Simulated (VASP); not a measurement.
# Quasiparticle energies of CdSe in VASP, part 3 of 3

Wanted: how far GW moves the Kohn-Sham levels of CdSe. The cell is of the zinc-blende type, one of the forms listed for this formula. The start is a computed cell from the Materials Project.

VASP 6.6.1, plane waves and PAW; the level of theory is named at each step.

So far, quasiparticle gap on the mesh (eV): step 4 (G0W0, PAW datasets [Cd_GW, Se_GW], pseudo set GW light) 1.28.

### Step 7. G0W0, pseudo set GW

This step: G0W0 on PBE; plane waves and PAW (Cd_sv_GW, Se_GW) (VASP 6.6.1).

File INCAR:

```
SYSTEM = CdSe
PREC = Accurate
ENCUT = 380
ISMEAR = 0
SIGMA = 0.01
LREAL = .FALSE.
GGA = PE
NBANDS = 376
ALGO = EVGW0
NELMGW = 1
ENCUTGW = 200
NOMEGA = 48
PRECFOCK = Fast
NBANDSGW = 24
LWAVE = .FALSE.
LCHARG = .FALSE.
```

File POSCAR:

```
CdSe
1.0
    0.0000000000      3.0702711986      3.0702711986
    3.0702711986      0.0000000000      3.0702711986
    3.0702711986      3.0702711986      0.0000000000
Cd Se
1 1
Direct
    0.0000000000      0.0000000000      0.0000000000
    0.2500000000      0.2500000000      0.2500000000
```

File KPOINTS:

```
Automatic mesh
0
Gamma
6 6 6
0 0 0
```

The projector-augmented-wave data sets are Cd_sv_GW and Se_GW (PBE family, release 64).

On the command line:

```console
mpirun -np 8 vasp_std
```

Output:

```text
[banner, memory and clock lines left out]
running    8 mpi-ranks, on    1 nodes
[...]
[... a notice as in an earlier step ...]

 [... a notice as in an earlier step ...]

 LDA part: xc-table for (Slater+PW92), standard interpolation
 found WAVECAR, reading the header
 POSCAR, INCAR and KPOINTS ok, starting setup
[...]
reading WAVECAR
 the WAVECAR file was read successfully
 initial charge from wavefunction
 available memory per node:     81.98 GB, setting MAXMEM to     83944

 The Fermi energy was updated, please check that it is located mid-gap
 values below the HOMO (VB) or above the LUMO (CB) will cause erroneous energies
 E-fermi :   2.3153

 calculate exact exchange contribution
 the WAVEDER file was read successfully
|                                                                             |
|           W    W    AA    RRRRR   N    N  II  N    N   GGGG   !!!           |
|           W    W   A  A   R    R  NN   N  II  NN   N  G    G  !!!           |
[...]
total number of BLAS operations      48246.38 Gflops
NQ=  12   -0.3333    0.3333    0.0000,
|.........|.........|.........|.........|.........|.........|.........|.........
 performed      49146000 updates of chi_q(r,r)
 total number of BLAS operations      53341.77 Gflops
NQ=  13    0.5000    0.5000    0.0000,
|.........|.........|.........|.........|.........|.........|.........|.........
 performed      52014000 updates of chi_q(r,r)
 total number of BLAS operations      56796.83 Gflops
NQ=  14    0.5000    0.3333    0.1667,
|.........|.........|.........|.........|.........|.........|.........|.........
 performed      57662000 updates of chi_q(r,r)
 total number of BLAS operations      63185.00 Gflops
NQ=  15   -0.3333    0.3333    0.1667,
|.........|.........|.........|.........|.........|.........|.........|.........
 performed      63021000 updates of chi_q(r,r)
 total number of BLAS operations      69054.66 Gflops
NQ=  16   -0.3333    0.5000    0.1667,
|.........|.........|.........|.........|.........|.........|.........|.........
 performed      67568000 updates of chi_q(r,r)
 total number of BLAS operations      74143.10 Gflops
 resolving degeneracies of screened two electron integrals

 calculate QP shifts <psi_nk| G(iteration)W_0 |psi_nk>: iteration 1
 entering main loop
```

Wall time 25 min (8 MPI ranks of AMD EPYC 7R43, shared host); peak memory 4.5 GiB; 3.4 h of CPU time.

OUTCAR, selected parts (step 7):

```text
 QP shifts <psi_nk| G(iteration)W_0 |psi_nk>: iteration 1
 for sc-GW calculations column KS-energies equals QP-energies in previous step
 and V_xc(KS)=  KS-energies - (<T + V_ion + V_H > + <T+V_H+V_ion>^1  + <V_x>^1)
 k-point   1 :       0.0000    0.0000    0.0000
  band No.  KS-energies  QP-energies   sigma(KS)   V_xc(KS)     V^pw_x(r,r')   Z            occupation Imag(sigma)
    ...
     10      -5.4538      -7.3284     -27.7676     -25.2944     -32.9353       0.7580       2.0000       0.8434
     11       2.0481       1.0406     -15.0632     -13.7897     -16.2072       0.7911       2.0000       0.3832
     12       2.0481       1.0406     -15.0632     -13.7897     -16.2072       0.7911       2.0000       0.3832
     13       2.0481       1.0406     -15.0632     -13.7897     -16.2072       0.7911       2.0000       0.3832
     14       2.5826       2.7964     -10.1459     -10.4067      -6.9976       0.8202       0.0000      -0.2975
     15       7.9936       8.4632      -9.3148      -9.8875      -5.3715       0.8200       0.0000      -0.5300
     16       7.9936       8.4632      -9.3148      -9.8875      -5.3715       0.8200       0.0000      -0.5300
     17       7.9936       8.4632      -9.3148      -9.8875      -5.3715       0.8200       0.0000      -0.5300
    ...

[... 2 parts as in an earlier step ...]

[... 1 further part left out ...]
[key lines of the parts left out:]
E-fermi :   2.3153
```

Numbers from this step:

| Item | Value |
| --- | --- |
| quasiparticle gap on the mesh | 1.756 eV |
| smallest direct quasiparticle gap on the mesh | 1.756 eV |
| gap of the starting orbitals on the mesh | 0.5345 eV |

GW takes the gap from 0.534 to 1.756 eV. That is +479 meV against G0W0 on PBE with the lighter data sets. Spin-orbit coupling is left out. The value holds for 376 bands, ENCUTGW = 200 eV and this mesh, and isn't shown to be converged in them. VASP warns that the automatic setting of its frequency mesh failed and advises more k points, so the value is in doubt.

### Step 8. Summary

This step: GW series: G0W0 on PBE, G0W0 on PBE, semicore data sets; plane waves and PAW (VASP 6.6.1).

No new run; the numbers come from the runs before.

Cost is wall time times ranks on a shared host, with the step that makes the empty bands. GW runs:

```tsv
level	bands	ENCUTGW (eV)	NOMEGA	k mesh	starting gap (eV)	quasiparticle gap (eV)	direct gap (eV)	cost (core minutes)
G0W0 on PBE	376	200	48	6x6x6	0.5332	1.276	1.276	145.4
G0W0 on PBE, semicore data sets	376	200	48	6x6x6	0.5345	1.756	1.756	205.8
```

### Step 9. Summary of results

```json
{"G0W0 on PBE (Cd_GW and Se_GW), 376 bands, ENCUTGW 200 eV, NOMEGA 48, mesh 6×6×6": "0.533 → 1.276 eV", "G0W0 on PBE (Cd_sv_GW and Se_GW), 376 bands, ENCUTGW 200 eV, NOMEGA 48, mesh 6×6×6": "0.534 → 1.756 eV"}
```

G0W0 gives a quasiparticle gap of 1.276 eV on the mesh, 0.74 eV over the PBE gap on the same mesh. On mesh and path the starting valence top lies at Γ and the conduction bottom at Γ, so the starting gap is direct. Both points lie on the GW mesh. One-shot gaps: 1.276 eV from PBE and 1.756 eV from PBE with semicore data sets. The starting gaps span 0.00 eV and the one-shot gaps 0.48 eV. Bands, response cutoff and mesh weren't tested for convergence. The exchange of the semicore shells in Cd_sv_GW enters in full, while their correlation needs a response cutoff well above 200 eV, so that run isn't converged and its gap can overshoot. Spin-orbit coupling is left out; with Cd and Se in the cell it can split or shift band edges, by an amount that depends on which atoms form them and isn't tested here. VASP warned that the automatic setting of its frequency mesh failed, and advised more k points, in G0W0 on PBE (1 of 2 runs). Those values are in doubt. Not tabulated here, as repeats of values shown or as unfit to read for their mesh, reference level or band range: eps2 curves (empty bands); eps1 curves and static values (empty bands); gaps (empty bands).

### Correction: the frequency grid was too coarse

The log of the run of step 7 holds a warning that should have been acted on:

```text
 -----------------------------------------------------------------------------
|                                                                             |
|           W    W    AA    RRRRR   N    N  II  N    N   GGGG   !!!           |
|           W    W   A  A   R    R  NN   N  II  NN   N  G    G  !!!           |
|           W    W  A    A  R    R  N N  N  II  N N  N  G       !!!           |
|           W WW W  AAAAAA  RRRRR   N  N N  II  N  N N  G  GGG   !            |
|           WW  WW  A    A  R   R   N   NN  II  N   NN  G    G                |
|           W    W  A    A  R    R  N    N  II  N    N   GGGG   !!!           |
|                                                                             |
|     Automatic setting of frequency mesh for GW failed. Frequency mesh       |
|     properly not suitable for determining QP energies. Consider             |
|     increasing number of kpoints.                                           |
|                                                                             |
 -----------------------------------------------------------------------------
```

With NOMEGA = 48 and the range left to VASP, the grid reaches 326 eV, and near 10 eV its points lie 1.39 eV apart. Its first step, 1.49 eV, is too large beside a starting gap of 0.53 eV. The warning suggests more k points, but the grid itself can be refined on the same mesh. Unless CSHIFT is set, fewer frequencies also mean a wider broadening of the response, and a wide broadening shifts the quasiparticle levels.

The cure is more frequencies, with the end of the grid's dense part (OMEGAMAX) set by hand. CSHIFT is fixed as well, or the broadening would change with every grid. After a fresh ground state and empty bands, the GW step runs with these changes:

```diff
-NOMEGA = 48
+NOMEGA = 384
+MAXMEM = 1400
+OMEGAMAX = 30
+CSHIFT = 0.2
```

MAXMEM only caps each rank's memory. Started by `mpirun -np 8 vasp_std`, it gives these band edges in OUTCAR:

```text
 k-point   1 :       0.0000    0.0000    0.0000
  band No.  KS-energies  QP-energies   sigma(KS)   V_xc(KS)     V^pw_x(r,r')   Z            occupation Imag(sigma)
    ...
     13       2.0481       1.3316     -14.7841     -13.7897     -16.2072       0.7205       2.0000       0.0493
     14       2.5826       2.5676     -10.4265     -10.4067      -6.9976       0.7526       0.0000      -0.0537
```

The series that tests it:

| run | NOMEGA | OMEGAMAX (eV) | CSHIFT (eV) | spacing near 10 eV (eV) | grid warning | gap (eV) | wall time |
| --- | --- | --- | --- | --- | --- | --- | --- |
| first run | 48 | default | default | 1.39 | yes | 1.756 | 25 min |
| the same again | 48 | default | default | 1.39 | yes | 1.756 | 23 min |
| test | 192 | 30 | 0.4 | 0.20 | no | 1.305 | 20 min |
| test | 192 | 30 | 0.2 | 0.20 | no | 1.239 | 20 min |
| rerun | 384 | 30 | 0.2 | 0.15 | no | 1.236 | 21 min |
| test | 384 | 30 | 0.1 | 0.15 | no | 1.210 | 18 min |

Doubling the grid from 192 to 384 points moves the gap by 3 meV, and the warning is gone. Halving the broadening from 0.4 to 0.2 eV moves it by 66 meV, and halving it again by 26 meV. So the frequency integration is now good to about 0.06 eV. The first run was on 8 MPI ranks of AMD EPYC 7R43 (Zen 3), shared host. The new runs used another build of VASP 6.6.1, on 8 MPI ranks of AMD EPYC (Zen 3) in a virtual machine, shared host.

Both GW runs, repeated in this way:

| run | first gap (eV) | rerun (eV) | change (eV) | NOMEGA | last doubling (eV) | wall time, on various hosts |
| --- | --- | --- | --- | --- | --- | --- |
| G0W0 on PBE, Cd_GW + Se_GW | 1.276 | 1.246 | -0.030 | 48 → 384 | -0.002 | 18 min (8 ranks) → 21 min (8 ranks) |
| G0W0 on PBE, Cd_sv_GW + Se_GW (step 7) | 1.756 | 1.236 | -0.520 | 48 → 384 | -0.003 | 25 min (8 ranks) → 21 min (8 ranks) |

The coarse grids put every gap too high, by 0.03 to 0.52 eV. The reruns' values replace them. The error isn't the same in every run: differences between these gaps change by up to 0.49 eV, so comparisons between the runs should be read from the reruns too. Anything else that rests on VASP's first quasiparticle levels still carries the first grid's error. The reruns keep the bands, response cutoff and k mesh of the first, so they say nothing about convergence in those.

[Lines on the potential files, build, host, timing and source positions are cut from VASP's logs without a mark.]

[Logs are printed without paths, hosts, clocks, repeated set-up lines and the standing remarks that a program may print on its own settings, such as how far it seeks lower states.]

[Hosts, paths, dates, database ids (printed as entryN), source tags and the programs' standing remarks are cut or masked in the printed files.]

[Pressures printed for these runs are not shown converged in the cutoff: they can be off by several GPa and have the wrong sign.]

[In band tables of VASP the shares of atoms and orbitals are scaled to a sum of 1 inside the atoms' spheres.]
